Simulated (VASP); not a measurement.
# A VASP study of TePb (optB86b-vdW): structure first, properties next, part 5 of 5

How well does optB86b-vdW reproduce what experiment finds for TePb? The cell is relaxed first, and properties follow on it. Left out of this account: 1 further run (relaxation: it shows nothing beyond the runs told). The start is a cell from a database of measured crystal structures.

VASP 6.6.1; optB86b-vdW; plane waves and PAW (Te, Pb_d).

Still holding for the runs below: Spin-orbit coupling is off here; with elements this heavy it splits and shifts levels by tenths of an eV or more.

So far, gap on the k-mesh (eV): step 2 (relaxing cell and atoms (optB86b-vdW)) 1.04; step 6 (density of states (optB86b-vdW)) 0.887. The relaxed cell has a = 6.502 Å (conventional setting).

**9. Independent-particle dielectric function (optB86b-vdW)**

LOPTICS sums transitions from filled to empty bands. The mesh is finer than in the run before. NBANDS is raised for it.

Input file INCAR:

```
SYSTEM = TePb
PREC = Accurate
ENCUT = 400
EDIFF = 1E-06
NELM = 100
ISMEAR = 0
SIGMA = 0.05
LREAL = .FALSE.
ALGO = Normal
GGA = MK
AGGAC = 0
LUSE_VDW = .TRUE.
PARAM1 = 0.1234
PARAM2 = 1
LASPH = .TRUE.
NBANDS = 26
LORBIT = 11
LWAVE = .FALSE.
LCHARG = .FALSE.
KPAR = 2
LOPTICS = .TRUE.
NEDOS = 1500
CSHIFT = 0.1
```

Input file POSCAR:

```
TePb
1.0
    0.0000000000      3.2511734240      3.2511734240
    3.2511734240      0.0000000000      3.2511734240
    3.2511734240      3.2511734240      0.0000000000
Te Pb
1 1
Direct
    0.5000000000      0.5000000000      0.5000000000
    0.0000000000      0.0000000000      0.0000000000
```

Input file KPOINTS:

```
Automatic mesh
0
Gamma
11 11 11
0 0 0
```

PAW data sets: Te and Pb_d (PBE family, release 64).

Run with:

```sh
$ mpirun -np 2 vasp_std
```

The program printed:

```text
[... set-up lines as in an earlier step ...]
 entering main loop
       N       E                     dE             d eps       ncg     rms          rms(c)
DAV:   1     0.157569701168E+03    0.15757E+03   -0.71450E+03  2928   0.606E+02
DAV:   2     0.922302284454E+01   -0.14835E+03   -0.13911E+03  3126   0.203E+02
DAV:   3    -0.236808919558E+01   -0.11591E+02   -0.11490E+02  3686   0.623E+01
DAV:   4    -0.269711236451E+01   -0.32902E+00   -0.32874E+00  3678   0.109E+01
DAV:   5    -0.271180072367E+01   -0.14688E-01   -0.14687E-01  4128   0.228E+00    0.312E+00
DAV:   6    -0.257971477256E+01    0.13209E+00   -0.21729E-01  4506   0.241E+00    0.182E+00
DAV:   7    -0.257718889520E+01    0.25259E-02   -0.66865E-02  3908   0.864E-01    0.885E-01
DAV:   8    -0.257970554937E+01   -0.25167E-02   -0.86033E-03  3614   0.679E-01    0.185E-01
DAV:   9    -0.257940340718E+01    0.30214E-03   -0.12421E-03  4244   0.279E-01    0.716E-02
DAV:  10    -0.257945543553E+01   -0.52028E-04   -0.12971E-04  3412   0.505E-02    0.231E-02
DAV:  11    -0.257946111981E+01   -0.56843E-05   -0.37373E-05  3770   0.349E-02    0.135E-02
DAV:  12    -0.257946064468E+01    0.47512E-06   -0.34622E-06  3376   0.667E-03
   1 F= -.25794606E+01 E0= -.25794606E+01  d E =-.385633E-11
 optical routines
 imaginary and real dielectric function
 recalculating local potential from charge density
 direction            1
 direction            2
 direction            3
```

Elapsed: 1.7 min, on 2 MPI ranks of Intel Xeon Platinum 8488C (Sapphire Rapids), shared host; peak memory 0.87 GiB; 2.9 min of CPU time.

From OUTCAR (step 9):

```text
   k-points           NKPTS =     56   k-points in BZ     NKDIM =     56   number of bands    NBANDS=     26

   NELECT =      20.0000    total number of electrons

 E-fermi :   5.4386

 k-point     2 :       0.0909    0.0000    0.0000
  band No.  band energies     occupation
    ...
      6      -6.5200      2.00000
      7      -0.6437      2.00000
      8       4.0413      2.00000
      9       4.0413      2.00000
     10       4.1427      2.00000
     11       8.8514      0.00000
     12       8.9673      0.00000
     13       8.9673      0.00000
     14      11.0436      0.00000
     15      11.3199      0.00000
    ...

  Total        0.0048473      0.0048473      0.0048473     -0.0000000      0.0000000     -0.0000000
  in kB        0.1129950      0.1129950      0.1129950     -0.0000000      0.0000000     -0.0000000
  external PRESSURE =       0.1129950 kB  Pullay stress =       0.0000000 kB

 POSITION                                       TOTAL-FORCE (eV/Angst)
 -----------------------------------------------------------------------------------
      3.25117      3.25117      3.25117         0.000000      0.000000      0.000000
      0.00000      0.00000      0.00000         0.000000      0.000000     -0.000000
 -----------------------------------------------------------------------------------
    total drift:                               -0.000000      0.000000      0.000000

  FREE ENERGIE OF THE ION-ELECTRON SYSTEM (eV)
  ---------------------------------------------------
  free  energy   TOTEN  =        -2.5794606447 eV

  energy  without entropy=       -2.5794606447  energy(sigma->0) =       -2.57946064

Total vdW correction in eV:      3.7715523

Total vdW correction in eV:      3.7715523

 plasma frequency squared (from intraband transitions) (eV^2)
  --------------------------------------------------------------------------------------
       0.000      -0.000       0.000
      -0.000       0.000      -0.000
       0.000       0.000       0.000

[... 9 parts as in an earlier step ...]

[... 7 further parts left out ...]
```

These are independent-particle spectra without excitons or local fields, and fine structure depends on the mesh and on CSHIFT.

This step gave:

```yaml
bands: 26
irreducible_k_points: 56
fermi_energy: 5.439 eV
pressure: 0.01130 GPa
gap_on_the_k_mesh: 0.8869 eV
least_direct_gap_on_the_k_mesh: 0.8869 eV
```

The imaginary dielectric function, xx has structure finer than the step of the table below, so its rows give means over 1 eV, whole bins alone (the curve runs from 0 to 25.0 eV). Peaks (eV: height): 1.9: 79.7.

Table of imaginary dielectric function, xx by photon energy; means over each step:

| photon energy (eV) | imaginary dielectric function, xx |
| --- | --- |
| 1 | 7.33 |
| 2 | 54.0 |
| 3 | 13.5 |
| 4 | 4.03 |
| 5 | 2.31 |
| 6 | 3.75 |
| 7 | 4.54 |
| 8 | 2.30 |
| 9 | 1.74 |
| 10 | 1.60 |
| 11 | 0.963 |
| 12 | 0.747 |
| 13 | 0.545 |
| 14 | 0.421 |
| 15 | 0.363 |
| 16 | 0.247 |
| 17 | 0.171 |
| 18 | 0.411 |
| 19 | 0.394 |
| 20 | 0.340 |
| 21 | 0.279 |
| 22 | 0.201 |
| 23 | 0.112 |
| 24 | 0.0827 |

The real dielectric function, xx by photon energy:

| photon energy (eV) | real dielectric function, xx |
| --- | --- |
| 0 | 28.5 |
| 1 | 38.5 |
| 2 | -1.79 |
| 3 | -16.3 |
| 4 | -7.26 |
| 5 | -1.74 |
| 6 | 0.293 |
| 7 | -1.90 |
| 8 | -2.03 |
| 9 | -1.02 |
| 10 | -1.26 |
| 11 | -1.01 |
| 12 | -0.602 |
| 13 | -0.433 |
| 14 | -0.215 |
| 15 | 0.0332 |
| 16 | 0.102 |
| 17 | 0.336 |
| 18 | 0.663 |
| 19 | 0.384 |
| 20 | 0.422 |
| 21 | 0.335 |
| 22 | 0.423 |
| 23 | 0.480 |
| 24 | 0.548 |

Its static limit, 28.5, stands beside 27.0 from the response with local fields; with so small a gap neither is converged in the mesh. This mesh misses the point of the least direct gap (0.77 eV in the band run), so the true onset lies lower. The mean of ε2 over directions passes 5 % of its top at 1.06 eV, against a least direct gap of 0.89 eV on this mesh, so absorption sets in close to the direct gap.

**10. Outcome**

```json
{
 "relaxed volume": "34.37 Å³/atom",
 "relaxed conventional cell a, b, c": "6.502, 6.502, 6.502 Å",
 "space group after relaxing, within 0.02 Å": "Fm-3m (No. 225)",
 "band gap": "0.773 eV, direct",
 "gap among the points of the DOS mesh alone, an upper bound": "0.887 eV",
 "highest zone-centre mode": "42.3 cm⁻¹",
 "strongest peak of ε2, mean over directions": "1.88 eV",
 "ε1 at zero frequency, no local fields, mean": "28.5"
}
```

What this shows: With optB86b-vdW, TePb relaxes to 34.37 Å³/atom in space group Fm-3m (held by the symmetry of the run) and has a direct gap of 0.773 eV. Against the listed cell the volume lies +1.9 %. Band structure (optB86b-vdW): The path shows a direct gap of 0.77 eV (valence top at L, conduction bottom at L). Vibrations at Γ (optB86b-vdW): The highest mode in this list at Γ, 42.3 cm⁻¹, has its largest share on Te (61 % of the kinetic energy). Response to an electric field (optB86b-vdW): The electronic dielectric tensor with local fields is isotropic, 26.98. Response to an electric field (optB86b-vdW): Mean Born effective charge: Te1 -5.72, Pb2 5.72 e. Spin-orbit coupling is left out, and with elements this heavy it would split and shift bands near the edges, and it can change the kind of a small gap. Modes at Γ alone can't show that the crystal is stable at other wave vectors, and the LO-TO splitting is not included. No search among competing phases was made, and a listed structure need not be the one stable at ambient conditions. All values are for a static lattice at zero temperature.

Comparison with the measured values:

| quantity | measured | optB86b-vdW |
| --- | --- | --- |
| lattice constant a (Å) | 6.4397 | 6.502 (+1.0 %) |
| infrared mode, TO at Gamma (cm⁻¹) | 18 | 42 (+134.8 %) |

Measured values from arxiv:1709.02863 (2017) and arxiv:0808.3152 (2008).

How well it matches: The lattice constant a is off by +1.0 %: fair agreement. The infrared mode is off by +134.8 %: a clear miss. The grades are ours: good and fair within 0.7 and 1.5 % for the lattice constant a and 3 and 7 % for the infrared mode. Zero-point motion and thermal expansion (measured at up to 125 K) are not in the computed lattice constants and infrared mode. As a rule both would widen the computed cell, so the excess over experiment is if anything larger than shown.

**A check: the field's strength, and how tightly its response was converged**

The run discussed here is from an earlier part, so its input isn't shown above.

The log of the dielectric run of TePb at optB86b-vdW has this warning:

```text
 -----------------------------------------------------------------------------
|                                                                             |
|           W    W    AA    RRRRR   N    N  II  N    N   GGGG   !!!           |
|           W    W   A  A   R    R  NN   N  II  NN   N  G    G  !!!           |
|           W    W  A    A  R    R  N N  N  II  N N  N  G       !!!           |
|           W WW W  AAAAAA  RRRRR   N  N N  II  N  N N  G  GGG   !            |
|           WW  WW  A    A  R   R   N   NN  II  N   NN  G    G                |
|           W    W  A    A  R    R  N    N  II  N    N   GGGG   !!!           |
|                                                                             |
|     One or more components of EFIELD_PEAD are too large for comfort. In     |
|     all probability, you are too near to the onset of Zener tunneling.      |
|                                                                             |
|          e |E dot A_1| =  0.00000 > 1/10, E_g/N_1 =  0.01286                |
|          e |E dot A_2| =  0.03251 > 1/10, E_g/N_2 =  0.01286                |
|          e |E dot A_3| =  0.03251 > 1/10, E_g/N_3 =  0.01286                |
|                                                                             |
|     Possible SOLUTIONS:                                                     |
|      ) Choose a smaller electric field.                                     |
|      ) Use a less dense grid of k-points.                                   |
|                                                                             |
 -----------------------------------------------------------------------------
```

A finite field only has a stable state while its potential drop over the cells that the k mesh samples stays well below the gap. This field is past VASP's margin for that.

The rerun applies a weaker field. A weak field changes the energy so little that EDIFF has to be far tighter too. Changes to INCAR:

```diff
-EDIFF = 1E-07
+EDIFF = 1E-11
-NELM = 100
+NELM = 500
+EFIELD_PEAD = 0.001 0.001 0.001
```

The runs side by side:

| run | field (eV/Å) | ε∞ xx | Born charge xx of the first Te (e) | Born charge xx of the first Pb (e) | wall time |
| --- | --- | --- | --- | --- | --- |
| first run | 0.01 | 26.976 | -5.719 | 5.719 | 29 min |
| tighter thresholds | 0.01 | 27.085 | -5.686 | 5.686 | 48 min |
| test | 0.002 | 27.030 | -5.689 | 5.689 | 32 min |
| rerun | 0.001 | 27.024 | -5.690 | 5.690 | 27 min |

The last two rows agree within 0.006 in ε∞ and 0.002 e, so these results are converged in this setting to about that. The warning on the field is gone from the rerun's log. The first run was on 2 MPI ranks of Intel Xeon Platinum 8488C (Sapphire Rapids), shared host. The new runs used another build of VASP 6.6.1, on 8 MPI ranks of AMD EPYC (Zen 3) in a virtual machine, shared host.

The Born charge xx of the first Te goes from -5.719 to -5.690 e (-0.5 %) and the Born charge xx of the first Pb goes from 5.719 to 5.690 e (-0.5 %). The second row already has most of that change, so it comes mainly from how the first run was converged. The other numbers above are still those of the first settings.

[Lines on the potential files, build, host, timing and source positions are cut from VASP's logs without a mark.]

[Logs are printed without paths, hosts, clocks, repeated set-up lines and the standing remarks that a program may print on its own settings, such as how far it seeks lower states.]

[Hosts, paths, dates, database ids (printed as entryN), source tags and the programs' standing remarks are cut or masked in the printed files.]

[A measured line is paired with the nearest computed mode of its activity, which favours agreement.]

[In band tables of VASP the shares of atoms and orbitals are scaled to a sum of 1 inside the atoms' spheres.]
